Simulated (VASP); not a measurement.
# GW on RbH: a test of the settings, part 2 of 2

How far does the GW correction to the gap of RbH depend on the settings? The starting structure is a measured crystal structure from the Crystallography Open Database. Cell and atoms stay as given.

VASP 6.6.1.

Results so far: G0W0 (response cutoff 100 eV, 3×3×3 mesh) 6.17 eV; G0W0 (response cutoff 160 eV, 3×3×3 mesh) 6.22 eV; G0W0 (response cutoff 240 eV, 3×3×3 mesh) 6.24 eV.

**5. GW0 with iterated eigenvalues (response cutoff 160 eV, 3×3×3 mesh)**

Level of this step: evGW0 on LDA; plane waves and PAW (Rb_sv_GW, H_GW) (VASP).

It reads the orbitals and their derivatives (WAVECAR and WAVEDER) of a run with the empty bands, which follows a ground-state run; neither is shown.

Input file INCAR:

```
SYSTEM = RbH
PREC = Accurate
ENCUT = 320
ISMEAR = 0
SIGMA = 0.01
LREAL = .FALSE.
GGA = CA
NBANDS = 252
ALGO = EVGW0
NELMGW = 4
ENCUTGW = 160
NOMEGA = 40
PRECFOCK = Fast
NBANDSGW = 16
LWAVE = .FALSE.
LCHARG = .FALSE.
```

Input file POSCAR:

```
RbH
1.0
    0.0000000000      3.0127650000      3.0127650000
    3.0127650000      0.0000000000      3.0127650000
    3.0127650000      3.0127650000      0.0000000000
Rb H
1 1
Direct
    0.0000000000      0.0000000000      0.0000000000
    0.5000000000      0.5000000000      0.5000000000
```

Input file KPOINTS:

```
Automatic mesh
0
Gamma
3 3 3
0 0 0
```

PAW data sets: Rb_sv_GW and H_GW (LDA family, release 64).

The run is started by

```bash
> mpirun -np 4 vasp_std
```

Output:

```text
[banner, memory and clock lines left out]
running    4 mpi-ranks, on    1 nodes
[...]
[... a notice as in an earlier step ...]

 LDA part: xc-table for (Slater(with rela. corr.)+CA(PZ))
 , standard interpolation
 found WAVECAR, reading the header
 POSCAR, INCAR and KPOINTS ok, starting setup
[...]
reading WAVECAR
 the WAVECAR file was read successfully
 initial charge from wavefunction
 available memory per node:    160.87 GB, setting MAXMEM to    164732

 The Fermi energy was updated, please check that it is located mid-gap
 values below the HOMO (VB) or above the LUMO (CB) will cause erroneous energies
 E-fermi :   1.1992

 calculate exact exchange contribution
 the WAVEDER file was read successfully
energies w=
    0.000    0.000    1.084    0.000    2.161    0.000    3.226    0.000
    4.274    0.000    5.302    0.000    6.308    0.000    7.292    0.000
    8.254    0.000    9.196    0.000   10.122    0.000   11.035    0.000
[...]
calculate QP shifts <psi_nk| G(iteration)W_0 |psi_nk>: iteration 3
 allocating  10 responsefunctions rank=   260
 shmem allocating  40 responsefunctions rank=   260
 response function shared by NCSHMEM nodes    1
 Doing           10  frequencies on each core in blocks of           40
NQ=   1    0.0000    0.0000    0.0000,
|.........|.........|.........|.........|.........|.........|.........|.........
 performed         98000 updates of chi_q(r,r)
 total number of BLAS operations         53.10 Gflops
NQ=   2    0.3333    0.0000    0.0000,
|.........|.........|.........|.........|.........|.........|.........|.........
 performed        350000 updates of chi_q(r,r)
 total number of BLAS operations        185.30 Gflops
NQ=   3    0.3333    0.3333    0.0000,
|.........|.........|.........|.........|.........|.........|.........|.........
 performed        569000 updates of chi_q(r,r)
 total number of BLAS operations        291.77 Gflops
NQ=   4   -0.3333    0.3333    0.0000,
|.........|.........|.........|.........|.........|.........|.........|.........
 performed        837000 updates of chi_q(r,r)
 total number of BLAS operations        432.43 Gflops
 resolving degeneracies of screened two electron integrals

 calculate QP shifts <psi_nk| G(iteration)W_0 |psi_nk>: iteration 4
 entering main loop
```

Elapsed: 1.9 min, on 4 MPI ranks of AMD EPYC 7R43, shared host; peak memory 0.69 GiB.

From OUTCAR (step 5):

```text
 QP shifts <psi_nk| G(iteration)W_0 |psi_nk>: iteration 2
 k-point   1 :       0.0000    0.0000    0.0000
  band No. old QP-enery  QP-energies   sigma(KS)   T+V_ion+V_H  V^pw_x(r,r')   Z            occupation Imag(sigma)
    ...
      2     -12.8326     -13.2907     -18.4697       5.0416     -20.9560       0.7692       2.0000       0.2215
      3     -12.8326     -13.2907     -18.4697       5.0416     -20.9560       0.7692       2.0000       0.2215
      4     -12.8326     -13.2907     -18.4697       5.0416     -20.9560       0.7692       2.0000       0.2215
      5      -3.8184      -4.1427     -10.2390       5.9766     -12.1150       0.7303       2.0000       0.3356
      6       7.3847       7.5973      -7.1934      14.8486      -3.5265       0.7859       0.0000      -0.2637
      7       7.3847       7.5973      -7.1934      14.8486      -3.5265       0.7859       0.0000      -0.2637
      8       7.3847       7.5973      -7.1934      14.8486      -3.5265       0.7859       0.0000      -0.2637
      9       7.3847       7.5973      -7.1934      14.8486      -3.5265       0.7859       0.0000      -0.2637
    ...

 QP shifts <psi_nk| G(iteration)W_0 |psi_nk>: iteration 3
 k-point   1 :       0.0000    0.0000    0.0000
  band No. old QP-enery  QP-energies   sigma(KS)   T+V_ion+V_H  V^pw_x(r,r')   Z            occupation Imag(sigma)
    ...
      2     -13.2907     -13.3920     -18.4634       5.0416     -20.9560       0.7728       2.0000       0.2126
      3     -13.2907     -13.3920     -18.4634       5.0416     -20.9560       0.7728       2.0000       0.2126
      4     -13.2907     -13.3920     -18.4634       5.0416     -20.9560       0.7728       2.0000       0.2126
      5      -4.1427      -4.2098     -10.2114       5.9766     -12.1150       0.7289       2.0000       0.3414
      6       7.5973       7.6331      -7.2059      14.8486      -3.5265       0.7888       0.0000      -0.2683
      7       7.5973       7.6331      -7.2059      14.8486      -3.5265       0.7888       0.0000      -0.2683
      8       7.5973       7.6331      -7.2059      14.8486      -3.5265       0.7888       0.0000      -0.2683
      9       7.5973       7.6331      -7.2059      14.8486      -3.5265       0.7888       0.0000      -0.2683
    ...

 QP shifts <psi_nk| G(iteration)W_0 |psi_nk>: iteration 4
 k-point   1 :       0.0000    0.0000    0.0000
  band No. old QP-enery  QP-energies   sigma(KS)   T+V_ion+V_H  V^pw_x(r,r')   Z            occupation Imag(sigma)
    ...
      2     -13.3920     -13.4147     -18.4629       5.0416     -20.9560       0.7749       2.0000       0.2110
      3     -13.3920     -13.4147     -18.4629       5.0416     -20.9560       0.7749       2.0000       0.2110
      4     -13.3920     -13.4147     -18.4629       5.0416     -20.9560       0.7749       2.0000       0.2110
      5      -4.2098      -4.2247     -10.2068       5.9766     -12.1150       0.7299       2.0000       0.3429
      6       7.6331       7.6389      -7.2081      14.8486      -3.5265       0.7888       0.0000      -0.2694
      7       7.6331       7.6389      -7.2081      14.8486      -3.5265       0.7888       0.0000      -0.2694
      8       7.6331       7.6389      -7.2081      14.8486      -3.5265       0.7888       0.0000      -0.2694
      9       7.6331       7.6389      -7.2081      14.8486      -3.5265       0.7888       0.0000      -0.2694
    ...

[... 3 parts as in an earlier step ...]

[... 1 further part left out ...]
[key lines of the parts left out:]
E-fermi :   1.1992
```

GW0 with iterated eigenvalues (response cutoff 160 eV, 3×3×3 mesh): the quasiparticle gap on this mesh is 6.758 eV, +2.981 eV from the LDA gap on the same points, with 252 bands.

**6. G0W0 (response cutoff 100 eV, 4×4×4 mesh)**

It reads the orbitals and their derivatives (WAVECAR and WAVEDER) of a run with the empty bands, which follows a ground-state run; neither is shown.

Changes to INCAR since step 5:

```diff
@@ -7,6 +7,6 @@
 GGA = CA
-NBANDS = 252
+NBANDS = 128
 ALGO = EVGW0
-NELMGW = 4
-ENCUTGW = 160
+NELMGW = 1
+ENCUTGW = 100
 NOMEGA = 40
```

POSCAR is that of step 5.

Input file KPOINTS:

```
Automatic mesh
0
Gamma
4 4 4
0 0 0
```

The run is started by

```bash
> mpirun -np 4 vasp_std
```

Output:

```text
[banner, memory and clock lines left out]
running    4 mpi-ranks, on    1 nodes
[...]
[... a notice as in an earlier step ...]

 LDA part: xc-table for (Slater(with rela. corr.)+CA(PZ))
 , standard interpolation
 found WAVECAR, reading the header
 POSCAR, INCAR and KPOINTS ok, starting setup
[...]
reading WAVECAR
 the WAVECAR file was read successfully
 initial charge from wavefunction
 available memory per node:    181.03 GB, setting MAXMEM to    185374

 The Fermi energy was updated, please check that it is located mid-gap
 values below the HOMO (VB) or above the LUMO (CB) will cause erroneous energies
 E-fermi :   0.9067

 calculate exact exchange contribution
 the WAVEDER file was read successfully
energies w=
    0.000    0.000    1.095    0.000    2.184    0.000    3.261    0.000
    4.321    0.000    5.361    0.000    6.378    0.000    7.373    0.000
    8.346    0.000    9.299    0.000   10.235    0.000   11.158    0.000
[...]
total number of BLAS operations         70.96 Gflops
NQ=   4    0.2500    0.2500    0.0000,
|.........|.........|.........|.........|.........|.........|.........|.........
 performed        784000 updates of chi_q(r,r)
 total number of BLAS operations         99.75 Gflops
NQ=   5    0.5000    0.2500    0.0000,
|.........|.........|.........|.........|.........|.........|.........|.........
 performed       1108000 updates of chi_q(r,r)
 total number of BLAS operations        137.75 Gflops
NQ=   6   -0.2500    0.2500    0.0000,
|.........|.........|.........|.........|.........|.........|.........|.........
 performed       1391000 updates of chi_q(r,r)
 total number of BLAS operations        173.19 Gflops
NQ=   7    0.5000    0.5000    0.0000,
|.........|.........|.........|.........|.........|.........|.........|.........
 performed       1559000 updates of chi_q(r,r)
 total number of BLAS operations        191.37 Gflops
NQ=   8   -0.2500    0.5000    0.2500,
|.........|.........|.........|.........|.........|.........|.........|.........
 performed       1793000 updates of chi_q(r,r)
 total number of BLAS operations        216.60 Gflops
 resolving degeneracies of screened two electron integrals

 calculate QP shifts <psi_nk| G(iteration)W_0 |psi_nk>: iteration 1
 entering main loop
```

Elapsed: 60 s, on 4 MPI ranks; peak memory 0.54 GiB; 3.6 min of CPU time.

From OUTCAR (step 6):

```text
 QP shifts <psi_nk| G(iteration)W_0 |psi_nk>: iteration 1
 for sc-GW calculations column KS-energies equals QP-energies in previous step
 and V_xc(KS)=  KS-energies - (<T + V_ion + V_H > + <T+V_H+V_ion>^1  + <V_x>^1)
 k-point   1 :       0.0000    0.0000    0.0000
  band No.  KS-energies  QP-energies   sigma(KS)   V_xc(KS)     V^pw_x(r,r')   Z            occupation Imag(sigma)
    ...
      2     -10.3663     -12.5165     -18.2097     -15.4067     -20.9390       0.7671       2.0000       0.2352
      3     -10.3663     -12.5165     -18.2097     -15.4067     -20.9390       0.7671       2.0000       0.2352
      4     -10.3663     -12.5165     -18.2097     -15.4067     -20.9390       0.7671       2.0000       0.2352
      5      -2.3726      -3.7155     -10.2116      -8.3580     -12.0949       0.7245       2.0000       0.3317
      6       6.2188       7.5671      -6.7665      -8.4860      -3.2181       0.7841       0.0000      -0.2581
      7       6.2188       7.5671      -6.7665      -8.4860      -3.2181       0.7841       0.0000      -0.2581
      8       6.2188       7.5671      -6.7665      -8.4860      -3.2181       0.7841       0.0000      -0.2581
      9       6.2358       7.0459      -7.9914      -9.0588      -4.4950       0.7589       0.0000      -0.3161
    ...

[... 1 part as in an earlier step ...]

[... 2 further parts left out ...]
[key lines of the parts left out:]
E-fermi :   0.9067
```

G0W0 (response cutoff 100 eV, 4×4×4 mesh): the quasiparticle gap on this mesh is 4.882 eV, +2.369 eV from the LDA gap on the same points, with 128 bands.

**7. All runs side by side**

```csv
run,LDA gap on the mesh (eV),GW gap (eV),correction (eV),bands
"G0W0 (response cutoff 100 eV, 3×3×3 mesh)",3.777,6.171,2.394,128
"G0W0 (response cutoff 160 eV, 3×3×3 mesh)",3.777,6.224,2.447,252
"G0W0 (response cutoff 240 eV, 3×3×3 mesh)",3.777,6.243,2.466,464
"GW0 with iterated eigenvalues (response cutoff 160 eV, 3×3×3 mesh)",3.777,6.758,2.981,252
"G0W0 (response cutoff 100 eV, 4×4×4 mesh)",2.513,4.882,2.369,128
```

**8. Outcome**

- gap, G0W0 (response cutoff 100 eV, 3×3×3 mesh): 6.171 eV
- gap, G0W0 (response cutoff 160 eV, 3×3×3 mesh): 6.224 eV
- gap, G0W0 (response cutoff 240 eV, 3×3×3 mesh): 6.243 eV
- gap, GW0 with iterated eigenvalues (response cutoff 160 eV, 3×3×3 mesh): 6.758 eV
- gap, G0W0 (response cutoff 100 eV, 4×4×4 mesh): 4.882 eV

**Reading.** The correction to the LDA gap of RbH is +2.394 eV at a response cutoff of 100 eV, +2.447 eV at a response cutoff of 160 eV, +2.466 eV at a response cutoff of 240 eV. The number of bands rises with the cutoff. On a 4×4×4 mesh in place of 3×3×3 the correction is +2.369 eV against +2.394 eV. The LDA gap lies between other k-points on the two meshes (0.5000 0.0000 0.0000 to 0.5000 0.0000 0.0000 against -0.3333 0.3333 0.0000 to 0.3333 0.0000 0.0000), so the two corrections belong to different transitions. Iterating the eigenvalues in G raises the gap by +0.534 eV. From a response cutoff of 160 to 240 eV the correction still moves by +0.019 eV, so cutoff and bands aren't shown to be converged. The LDA gap along the bands, from another run on this structure, is 2.524 eV. On the 3×3×3 mesh it is 3.777 eV, so this mesh misses the band edges. On the 4×4×4 mesh it is 2.513 eV, so this mesh comes close to the edges. Further runs on this material are not shown.

**Correction: the frequency grid was too coarse**

The frequency grid of the run of step 6 drew no warning, which doesn't mean that it is fine enough. The input set NOMEGA = 40 and nothing else about the grid, which reaches 228 eV with a spacing of 0.94 eV near 10 eV. A coarse grid also brings a wide broadening, because the default CSHIFT goes as OMEGAMAX/NOMEGA, and that shifts the quasiparticle levels.

The cure is more frequencies, with the end of the grid's dense part (OMEGAMAX) set by hand. CSHIFT is fixed as well, or the broadening would change with every grid. After a fresh ground state and empty bands, the GW step runs with these changes:

```diff
-NOMEGA = 40
+NOMEGA = 384
+MAXMEM = 1400
+OMEGAMAX = 30
+CSHIFT = 0.2
```

MAXMEM only caps each rank's memory. Started by `mpirun -np 8 vasp_std`, it gives these band edges in OUTCAR:

```text
 k-point   3 :       0.5000    0.0000    0.0000
  band No.  KS-energies  QP-energies   sigma(KS)   V_xc(KS)     V^pw_x(r,r')   Z            occupation Imag(sigma)
    ...
      5      -0.3497      -1.7263     -11.9728     -10.0896     -13.5196       0.7309       2.0000       0.0456
      6       2.1633       3.0754      -5.7604      -6.8959      -2.7683       0.8033       0.0000      -0.0433
```

The series that tests it:

| run | NOMEGA | OMEGAMAX (eV) | CSHIFT (eV) | spacing near 10 eV (eV) | gap (eV) | wall time |
| --- | --- | --- | --- | --- | --- | --- |
| first run | 40 | default | default | 0.94 | 4.882 | 60 s |
| the same again | 40 | default | default | 0.94 | 4.882 | 15 s |
| test | 192 | 30 | 0.4 | 0.30 | 4.825 | 21 s |
| test | 192 | 30 | 0.2 | 0.30 | 4.796 | 21 s |
| rerun | 384 | 30 | 0.2 | 0.15 | 4.802 | 28 s |

Doubling the grid from 192 to 384 points moves the gap by 5 meV. Halving the broadening from 0.4 to 0.2 eV moves it by 28 meV. So the frequency integration is now good to about 0.03 eV. Differences are taken before rounding. The first run was on 4 MPI ranks of AMD EPYC 7R43 (Zen 3), shared host. The new runs used another build of VASP 6.6.1, on 8 MPI ranks of AMD EPYC (Zen 3) in a virtual machine, shared host.

Each of these GW runs was repeated in this way:

| run | first gap (eV) | rerun (eV) | change (eV) | direct gap (eV) | NOMEGA | last doubling (eV) | wall time, on various hosts |
| --- | --- | --- | --- | --- | --- | --- | --- |
| G0W0 on LDA, 128 bands, ENCUTGW 100 eV, 3×3×3 mesh | 6.171 | 6.112 | -0.059 | 6.434 → 6.387 | 40 → 384 | -0.002 | 15 s (4 ranks) → 16 s (4 ranks) |
| G0W0 on LDA, 252 bands, ENCUTGW 160 eV, 3×3×3 mesh | 6.224 | 6.167 | -0.057 | 6.478 → 6.428 | 40 → 384 | -0.001 | 36 s (4 ranks) → 50 s (7 ranks) |
| evGW0 on LDA, 252 bands, ENCUTGW 160 eV, 3×3×3 mesh (step 5) | 6.758 | 6.710 | -0.048 | 7.018 → 6.969 | 40 → 384 | -0.004 | 1.9 min (4 ranks) → 2.5 min (7 ranks) |
| G0W0 on LDA, 464 bands, ENCUTGW 240 eV, 3×3×3 mesh | 6.243 | 6.182 | -0.061 | 6.505 → 6.452 | 40 → 768 | -0.007 | 88 s (4 ranks) → 3.1 min (16 ranks) |
| G0W0 on LDA, 128 bands, ENCUTGW 100 eV, 4×4×4 mesh (step 6) | 4.882 | 4.802 | -0.080 | 4.882 → 4.802 | 40 → 384 | +0.005 | 60 s (4 ranks) → 28 s (8 ranks) |

The coarse grids put every gap too high, by 0.05 to 0.08 eV. The reruns' values replace them. The error isn't the same in every run: differences between these gaps change by up to 0.03 eV, so comparisons between the runs should be read from the reruns too. Anything else that rests on VASP's first quasiparticle levels still carries the first grid's error. The reruns keep the bands, response cutoff and k mesh of the first, so they say nothing about convergence in those.

[Lines on the potential files, build, host, timing and source positions are cut from VASP's logs without a mark.]

[Logs are printed without paths, hosts, clocks, repeated set-up lines and the standing remarks that a program may print on its own settings, such as how far it seeks lower states.]

[Hosts, paths, dates, database ids (printed as entryN), source tags and the programs' standing remarks are cut or masked in the printed files.]
